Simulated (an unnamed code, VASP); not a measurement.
# ZrTeSe in two plane-wave programs, part 3 of 3

Wanted: the spread between two codes on one cell, functional and k mesh. The cell is taken from a series of runs on this material, whose earlier steps may have relaxed, scaled, displaced or heated it; both programs get it as it stands.

VASP 6.6.1 and the unnamed code.

So far: The starting structure; the unnamed code: zone-centre phonons, PBE, pair 1; VASP: zone-centre phonons, PBE, pair 1; Side by side.

## Step 5: VASP: zone-centre phonons, PBE, pair 2

Level of this step: PBE; plane waves and PAW (Zr_sv, Se, Te) (VASP).

Second derivatives magnify differences that forces hide, and they need a tight electronic threshold.

Input file INCAR:

```
SYSTEM = ZrTeSe
PREC = Accurate
ENCUT = 500
EDIFF = 1E-08
NELM = 120
ISMEAR = 1
SIGMA = 0.2
LREAL = .FALSE.
ALGO = Normal
GGA = PE
NBANDS = 18
LASPH = .TRUE.
LORBIT = 11
LWAVE = .FALSE.
LCHARG = .FALSE.
ISIF = 2
LDIPOL = .TRUE.
IDIPOL = 3
DIPOL = 0.5 0.5 0.332
LVHAR = .TRUE.
IBRION = 8
GGA_COMPAT = .FALSE.
NELMDL = -8
KPAR = 2
```

Input file POSCAR:

```
ZrTeSe
1.0
    3.8500928296      0.0000000000      0.0000000000
   -1.9250464148      3.3342781973      0.0000000000
    0.0000000000      0.0000000000     30.0000000000
Zr Se Te
1 1 1
Direct
    0.0000000000      0.0000000000      0.3367009459
    0.3333333333      0.6666666667      0.3867485555
    0.6666666667      0.3333333333      0.2732171654
```

Input file KPOINTS:

```
Automatic mesh
0
Gamma
12 12 1
0 0 0
```

The projector-augmented-wave data sets are Zr_sv, Se and Te (PBE family, release 64).

Command:

```bash
> mpirun -np 2 vasp_std
```

Numbers of over 12 decimals in the logs are rounded to 6 here.

Output:

```text
[... set-up lines as in an earlier step ...]
 entering main loop
       N       E                     dE             d eps       ncg     rms          rms(c)
DAV:   1     0.177856963923E+03    0.17786E+03   -0.91943E+03   844   0.916E+02
DAV:   2     0.136017752772E+01   -0.17650E+03   -0.17234E+03   960   0.209E+02
DAV:   3    -0.187584355464E+02   -0.20119E+02   -0.20005E+02  1200   0.677E+01
DAV:   4    -0.198289748644E+02   -0.10705E+01   -0.10677E+01  1078   0.127E+01
[...]
DAV:  29    -0.185228668088E+02   -0.48722E-07    0.81940E-10   624   0.575E-05    0.254E-05
DAV:  30    -0.185228668222E+02   -0.13413E-07    0.10148E-09   568   0.247E-05    0.131E-05
DAV:  31    -0.185228668282E+02   -0.60195E-08    0.10493E-09   544   0.150E-05
   1 F= -.18522867E+02 E0= -.18522360E+02  d E =-.152114E-02
 Linear response reoptimize wavefunctions to high precision
DAV:   1    -0.185228668301E+02   -0.19409E-08    0.10761E-09   598   0.738E-06
DAV:   2    -0.185228668302E+02   -0.31832E-10    0.10620E-09   462   0.240E-06
[...]
RMM:  15    -0.428530539342E-01   -0.21277E-07   -0.10939E-07  6733   0.528E-05    0.127E-05
RMM:  16    -0.428531123272E-01   -0.58393E-07    0.61071E-08  6213   0.435E-05    0.755E-06
RMM:  17    -0.428531023335E-01    0.99937E-08   -0.26691E-08  6734   0.245E-05    0.427E-06
 first order change of Fermi-energy   0.23153E-03
 force on displaced ion       3 direction 1 :  -2.394   0.000  -0.001
 Linear response progress:
  Degree of freedom:   6/  6
       N       E                     dE             d eps       ncg     rms          rms(c)
RMM:   1    -0.899594832561E-01   -0.89959E-01   -0.41405E-02  1771   0.117E+00
RMM:   2    -0.750127632351E-01    0.14947E-01   -0.79143E-03  1391   0.409E-01    0.256E-01
RMM:   3    -0.726949040363E-01    0.23179E-02   -0.89808E-03  1295   0.291E-01    0.125E-01
RMM:   4    -0.718152727663E-01    0.87963E-03   -0.69088E-04  1206   0.131E-01    0.802E-02
[...]
RMM:  25    -0.722373300103E-01   -0.25965E-07   -0.55833E-09  1420   0.589E-06    0.215E-06
RMM:  26    -0.722373560883E-01   -0.26078E-07   -0.81045E-09  1396   0.596E-06    0.919E-07
RMM:  27    -0.722373622308E-01   -0.61425E-08   -0.39506E-09  1114   0.470E-06    0.530E-07
 first order change of Fermi-energy  -0.91278E+00
 force on displaced ion       3 direction 3 :   0.000  -0.000  -1.712
 Linear response finished
```

OUTCAR, selected parts (step 5):

```text
  Total        0.4984099      0.4984099      0.0387722      0.0000000      0.0000000      0.0000000
  in kB        2.0734947      2.0734947      0.1613007      0.0000000      0.0000000      0.0000000
  external PRESSURE =       1.4360967 kB  Pullay stress =       0.0000000 kB

 POSITION                                       TOTAL-FORCE (eV/Angst)
 -----------------------------------------------------------------------------------
      0.00000      0.00000     10.10103        -0.000000      0.000000     -0.002969
     -0.00000      2.22285     11.60246         0.000000     -0.000000      0.016064
      1.92505      1.11143      8.19651        -0.000000      0.000000     -0.013095
 -----------------------------------------------------------------------------------
    total drift:                                0.000000     -0.000000      0.000007

[... 2 further parts left out ...]
```

## Step 6: unnamed code: zone-centre phonons, PBE, pair 2

The same cell, functional, mesh and smearing now go to the unnamed code, which takes its cutoff from its data sets.

The cell is taken from a series of runs on this material, whose earlier steps may have relaxed, scaled, displaced or heated it; both programs get it as it stands.

Input file input.yaml:

```yaml
crystal:
  lattice:
    - [3.8500928296, 0.0, 0.0]
    - [-1.9250464148, 3.3342781973, 0.0]
    - [0.0, 0.0, 30.0]
  atoms:
    - { symbol: Zr, position: [0.0, 0.0, 0.3367009459] }
    - { symbol: Se, position: [0.3333333333, 0.6666666667, 0.3867485555] }
    - { symbol: Te, position: [0.6666666667, 0.3333333333, 0.2732171654] }
  periodic: [true, true, false]
kpoints:
  mp_grid: { grid: [12, 12, 1] }
hamiltonian:
  xc: pbe
  pseudopotentials: { kind: paw, paw: { folder: soft_1 } }
scf:
  occupations: { method: methfessel_paxton, width: 0.2 }
output:
  eigenvalues: true
phonons:
  method: dfpt
```

Command:

```bash
> dft run input.yaml --threads 4 --pin off --max-ram 16384MiB --backend cpu --events-out ev --progress --plain --runs-dir out
```

Output:

```text
[...]
Crystal: 3 atoms, lattice volume = 385.118 Å³
Basis set: ecut = 420 eV, 7553 PW (Γ), exchange–correlation on 54×54×432 points (8 copies of the dense FFT grid, shifted against one another)
Bands: 27, of which v1, the nominal top of the filled ones, is band 22 counted from 1 (21 counted from 0)
Symmetry: 6 space group operations
k-points: 43 of 144 (irreducible under 2 space group operations, time reversal used)
[...]
k-point 2: bands = [... 18 lower, -7.5447, -6.5246, -6.0590, -5.4011, -4.2551, -3.3573, -3.2478, -1.8646, ... 1 higher]
  k-point 42: bands = [... 18 lower, -7.9764, -7.5843, -7.2799, -6.6987, -3.7922, -3.3237, -2.5800, -1.7488, ... 1 higher]
[...]
ASR residual: 1.281e-4 → 0.000e0 eV/Å²; symmetrization residual: 3.440e-5 eV/Å²
  ASR residual per site (eV/Å²): 1.28e-4 1.59e-5 5.69e-5
  Γ frequencies (cm⁻¹): 0.00 0.00 0.00 92.53 92.53 143.80 143.80 153.63 241.53
[...]
[key lines of the parts left out:]
SCF converged after 12 iterations
Free energy (F): -16636.363616 eV
Fermi energy:    -4.897894 eV
```

The job ended after 93 s (4 threads of Arm Neoverse V2, shared host; peak memory 1.9 GiB).

## Step 7: Differences

What differs besides the data sets and the points named for the pairs above, as far as they apply: the data sets hold 44 valence electrons in the unnamed code (on its PAW soft_1 files) and 24 in VASP. Total energies have different zeros and are not compared.

The two programs side by side:

```tsv
quantity	unnamed code	VASP	difference
frequency 1 of the sorted lists (cm⁻¹)	0.0	-141.4	+141.4
```

That frequency is where the two lists differ most. Here are all the zone-centre modes by rising frequency (cm⁻¹; imaginary ones negative). Three are rigid translations and should lie at zero:

```tsv
program	modes
unnamed code	0.0, 0.0, 0.0, 92.5, 92.5, 143.8, 143.8, 153.6, 241.5
VASP	-141.4, -0.3, -0.3, 92.8, 92.8, 144.7, 144.7, 153.7, 341.7
```

Not compared: the zone-centre modes one by one (VASP has an acoustic mode far from zero). Where the cell holds vacuum, a pressure given here is an average over it and none of the material.

## Step 8: Outcome

```
difference in frequency 1 of the sorted lists (zone-centre phonons, PBE, pair 1) : 142 cm⁻¹
difference in frequency 1 of the sorted lists (zone-centre phonons, PBE, pair 2) : 141 cm⁻¹
```

In words: The difference in frequency 1 of the sorted lists is 142 cm⁻¹ (zone-centre phonons, PBE, pair 1). The data sets hold unlike numbers of valence electrons (44 in the unnamed code and 24 in VASP), so part of the differences may come from the potentials. What causes the difference of the zone-centre phonons, PBE, pair 1 pair stays open here. What causes the difference of the zone-centre phonons, PBE, pair 2 pair stays open here. Such differences can come from data sets, numerical settings and the points named under the comparisons, not from the functional's error against experiment.

## Going back: the dipole correction in a response run

Step 3, named below, is in an earlier part.

The input of VASP's phonon run in step 3 combines linear response (IBRION = 8) with the dipole correction (LDIPOL). VASP doesn't warn of that, but in this version the combination can spoil the modes that move atoms along the normal. The modes show it: a free slab can be moved in any direction at no cost, so three of them must be zero, yet only two lie within 10 cm⁻¹ of zero.

The rerun leaves the dipole correction out. Changes to INCAR:

```diff
-LDIPOL = .TRUE.
-IDIPOL = 3
-DIPOL = 0.5 0.5 0.332
-LVHAR = .TRUE.
-KPAR = 2
+KPAR = 8
```

KPAR shares the k points among the ranks. The runs of the test:

| run | LDIPOL |
| --- | --- |
| first run | on |
| rerun | off |
| finite displacements | on |

The modes in cm⁻¹, with imaginary ones negative and each column sorted, so that a row need not be the same vibration throughout:

| no. | first run | rerun | finite displacements |
| --- | --- | --- | --- |
| 1 | -142.0 | -0.1 | 0.0 |
| 2 | -0.7 | 0.0 | 0.0 |
| 3 | -0.1 | 0.0 | 0.0 |
| 4 | 91.5 | 90.8 | 90.7 |
| 5 | 93.8 | 93.8 | 93.8 |
| 6 | 143.8 | 143.0 | 143.0 |
| 7 | 148.1 | 148.1 | 148.1 |
| 8 | 155.2 | 155.0 | 155.0 |
| 9 | 344.4 | 244.5 | 244.7 |

Finite displacements (IBRION = 6) are an independent check, and do work with the dipole correction. Row by row, the rerun and that check differ by at most 0.2 cm⁻¹. The first run was on 2 MPI ranks of Intel Xeon 6975P-C (Granite Rapids), shared host. The new runs used another build of VASP 6.6.1, on 8 MPI ranks of AMD EPYC (Zen 4) in a virtual machine, shared host.

Other runs of this study shared this setting, and were rerun too (modes are numbered from the lowest):

| run | quantity | first | rerun |
| --- | --- | --- | --- |
| PBE phonon run, first cell vector 3.850 Å (step 5) | mode 1 (cm⁻¹) | -141.4 | 0.0 |
|  | mode 9 (cm⁻¹) | 341.7 | 241.6 |

Row by row, the first run and the rerun differ most at no. 1 (-142.0 against -0.1 cm⁻¹) and no. 9 (344.4 against 244.5 cm⁻¹). The new values replace the first ones. The other numbers above are still those of the first settings.

[Lines on the potential files, build, host, timing and source positions are cut from VASP's logs without a mark.]

[Logs are printed without paths, hosts, clocks, repeated set-up lines and the standing remarks that a program may print on its own settings, such as how far it seeks lower states.]

[Hosts, paths, dates, database ids (printed as entryN), source tags and the programs' standing remarks are cut or masked in the printed files.]

[VASP runs that did not converge can be left out without a line of their own.]
